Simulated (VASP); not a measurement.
Input of a VASP 6.6.1 run:

INCAR

```
SYSTEM = Si5F
ALGO = Normal
EDIFF = 1E-6
EDIFFG = -0.01
ENCUT = 600
GGA = PE
IBRION = 2
ISIF = 3
ISMEAR = 0
LASPH = .TRUE.
LCHARG = .FALSE.
LREAL = .FALSE.
LWAVE = .FALSE.
NELM = 60
NSW = 100
PREC = Accurate
SIGMA = 0.1
```

File KPOINTS:

```
k-points
0
G
  12 12 4
  0 0 0
```

File POSCAR:

```
Si5F
1.0
    2.8814331481      0.0000000000      0.0000000000
   -1.4407165741      2.4953943056      0.0000000000
    0.0000000000      0.0000000000     11.8365450491
Si F
5 1
Direct
    0.6666666667      0.3333333333      0.8384556192
    0.3333333333      0.6666666667      0.6660640215
    0.6666666667      0.3333333333      0.5000000000
    0.3333333333      0.6666666667      0.3339359785
    0.6666666667      0.3333333333      0.1615443808
    0.3333333333      0.6666666667      0.0000000000
```

Potentials or basis: VASP PAW PBE potentials, release 64 (Si, F).

Run with:

```console
$ cat potpaw_PBE.64/Si/POTCAR potpaw_PBE.64/F/POTCAR > POTCAR
$ mpirun -np 1 vasp_std > vasp.out
```

(1) Estimate the relaxed volume.

(2) What does it give for the space group after relaxing (to 0.1 Å)?

(3) Estimate the relaxed cell.

Answers

(1) 13.57 Å³/atom.

(2) P-6m2 (No. 187).

(3) a = 2.666 Å, b = 2.666 Å, c = 13.226 Å, α = 90.00°, β = 90.00°, γ = 120.00°.

Caveat: the highest band isn't always empty, so the run may have too few bands.

Run time: the PBE cell relaxation behind this (6 atoms in its input) needed 33 min of wall time on one MPI rank of Intel Xeon Platinum 8259CL (Skylake/Cascade Lake). The host was shared with other jobs.

Refining the calculation:

There is a warning in the output of the VASP run above:

```
Your highest band is occupied at some k-points! Unless you are
performing a calculation for an insulator or semiconductor, without
unoccupied bands, you have included TOO FEW BANDS!! Please increase
the parameter NBANDS in file INCAR to ensure that the highest band
is unoccupied at all k-points. It is always recommended to include
a few unoccupied bands to accelerate the convergence of
molecular-dynamics runs (even for insulators or semiconductors),
since the presence of unoccupied bands improves wavefunction
prediction and helps to suppress 'band-crossings'.
```

With 17 bands the highest one wasn't always empty. A run without an empty band can't tell whether further states should be occupied, and if they should, its results are off.

The run was repeated with this line in the INCAR, all else as before:

```
NBANDS = 24
```

The warning no longer appears.

|  | first run | second run |
| --- | --- | --- |
| energy per atom, σ → 0 (eV) | -4.7051 | -4.7094 |
| relaxed volume per atom (Å³) | 13.57 | 13.64 |
| relaxed length of the first cell vector (Å) | 2.666 | 2.666 |
| relaxed length of the third cell vector (Å) | 13.226 | 13.294 |

With the change the energy per atom falls by 0.0043 eV. As far as this setting goes, the second run's values are the better ones. But the second run ends far from its input cell, whose plane waves it kept, so it should be relaxed again from there. The other settings and the input cell are as before, and weren't tested.

Both runs used VASP 6.6.1, the later one in a build with local bug fixes that don't change this comparison. The second took 18 min on one core of an Intel Xeon 6975P-C, on a shared host.
